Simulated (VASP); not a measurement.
# LaB6: B into a neighbouring B vacancy, part 5 of 5

Aim: the barrier for one hop in LaB6: B into a neighbouring B vacancy. The start is a cell from a database of measured crystal structures.

VASP 6.6.1; PBE; plane waves and PAW (La, B).

So far. Step 3 (Relax the start): The run ended after 13 ionic steps, 0.198 eV below its first step, once the forces on the free atoms met EDIFFG = -0.05. Step 4 (Relax the end): The run ended after 15 ionic steps, 0.275 eV below its first step, once the forces on the free atoms met EDIFFG = -0.05.

### 5. Nudged elastic band (continued)

OUTCAR, selected parts (step 5):

```text
  tangential force (eV/A)        -0.710189
  left and right image   0.013474  0.484261 A

  tangential force (eV/A)        -0.801119
  left and right image   0.040141  0.478326 A

 k-point     1 :       0.0000    0.0000    0.0000
  band No.  band energies     occupation
    ...
     52       5.9433      2.00000
     53       6.6193      2.00000
     54       7.4186      2.00000
     55       7.4235      2.00000
     56       7.9579      1.87940
     57       8.5729     -0.00001
     58       8.7371     -0.00000
     59       8.7382     -0.00000
     60       9.3412     -0.00000
     61       9.3420     -0.00000
    ...

 POSITION                                       TOTAL-FORCE (eV/Angst)
 -----------------------------------------------------------------------------------
      0.00495      0.00247      0.00235        -0.006026      0.002974     -0.006825
      4.15198      4.15126      0.00313        -0.012008     -0.005303     -0.007615
     -0.00313      4.15446      0.00128         0.021865     -0.014317     -0.008368
      4.15248      0.00215      0.00258        -0.013512      0.002668     -0.006214
      2.07475      2.07776     -0.84675        -0.001020     -0.004770      0.012048
      6.22777      2.07944     -0.85755         0.018610     -0.013435     -0.000567
      2.07811      6.22745     -0.85789        -0.004063      0.004252      0.002312
      2.07821      2.07883      0.85431        -0.007192     -0.002843      0.004757
      2.07352      2.07078      4.95354        -0.000398      0.013398      0.041623
      2.07430      6.22951      0.81293         0.013064     -0.001573     -0.008248
      2.07960     -2.07597      4.96684        -0.005258     -0.006505     -0.008725
      2.07974      3.31759      2.08240        -0.004233     -0.017730      0.000162
      6.23019     -0.83626      2.04769         0.002160      0.012272      0.003174
      2.07395     -0.81770      2.04987         0.009014     -0.007535      0.002689
[...]
-----------------------------------------------------------------------------------
    total drift:                                0.009445      0.001182      0.110017

  FREE ENERGIE OF THE ION-ELECTRON SYSTEM (eV)
  ---------------------------------------------------
  free  energy   TOTEN  =      -185.8187093265 eV

  energy  without entropy=     -185.8180846553  energy(sigma->0) =     -185.81850110

  tangential force (eV/A)        -0.773520
  left and right image   0.064532  0.474248 A

[... 5 parts as in an earlier step ...]

[... 10 further parts left out ...]
[key lines of the parts left out:]
E-fermi :   8.0549
```

The band used up its steps before its forces met the threshold, so no barrier is taken from it.

### 6. What came out

| Quantity | Value |
| --- | --- |
| result | none |

What this shows: The session ends without its result: «nudged elastic band» used up its steps.

Wall times in the study that this comes from, which may hold more runs than are used here (VASP, PBE), all on 5 MPI ranks of AMD EPYC 9R14 (Zen 4), shared host:

| run | formula | atoms | k-mesh | cutoff | runs | wall time |
| --- | --- | --- | --- | --- | --- | --- |
| cell relaxation | LaB6 | 7 | 5×5×5 | 420 eV | 1 | 12 s |
| relaxation of atoms | La4B23 | 27 | 3×3×3 | 320 eV | 2 | 4.6 to 5.3 min each |
| nudged elastic band (not converged) | La4B23 | 27 | 3×3×3 | 320 eV | 1 | 62 min |

### Converging the band

The elastic band of La4B23 at PBE stopped after 60 ionic steps without meeting its force threshold of 0.05 eV/Å, because NSW = 60 allowed no more. The sign is a missing line: its log doesn't end with «reached required accuracy». So its path isn't yet the one of least energy.

The new tries, beside the failed run:

| run | outcome | wall time |
| --- | --- | --- |
| first run | not converged after 60 ionic steps | 62 min |
| more ionic steps | converged after 164 ionic steps | 49 min |

The first run was on 5 MPI ranks of AMD EPYC 9R14 (Zen 4), shared host. The rerun used another build of VASP 6.6.1, on 30 MPI ranks of AMD EPYC (Zen 4) in a virtual machine, shared host. The input that worked differs from the first in these lines:

```diff
-NSW = 60
+NSW = 300
+KPAR = 6
```

KPAR shares the k points among the ranks. Started by `mpirun -np 30 vasp_std`, it ends with:

```text
RMM:   2    -0.185819844573E+03   -0.32773E-04   -0.41189E-04  2640   0.150E-01    0.739E-03
RMM:   3    -0.185819860429E+03   -0.15857E-04   -0.17141E-04  2346   0.494E-02    0.564E-03
RMM:   4    -0.185819863484E+03   -0.30542E-05   -0.33390E-05  1538   0.357E-02
 164 F= -.18581986E+03 E0= -.18581958E+03  d E =0.169788E-04
damped:  g(F)=  0.103E-02 g(S)=  0.000E+00 dE (1.order)=-0.208E-02
 reached required accuracy - stopping structural energy minimisation
```

The images between the ends now lie at -0.001, +0.608, +1.495, +0.589 and 0.000 eV from the start, where the unfinished band had 0.000, +0.503, +1.495, +0.443 and +0.001 eV.

[Lines on the potential files, build, host, timing and source positions are cut from VASP's logs without a mark.]

[Logs are printed without paths, hosts, clocks, repeated set-up lines and the standing remarks that a program may print on its own settings, such as how far it seeks lower states.]

[Hosts, paths, dates, database ids (printed as entryN), source tags and the programs' standing remarks are cut or masked in the printed files.]

[Runs that stopped without an error message from VASP are left out.]
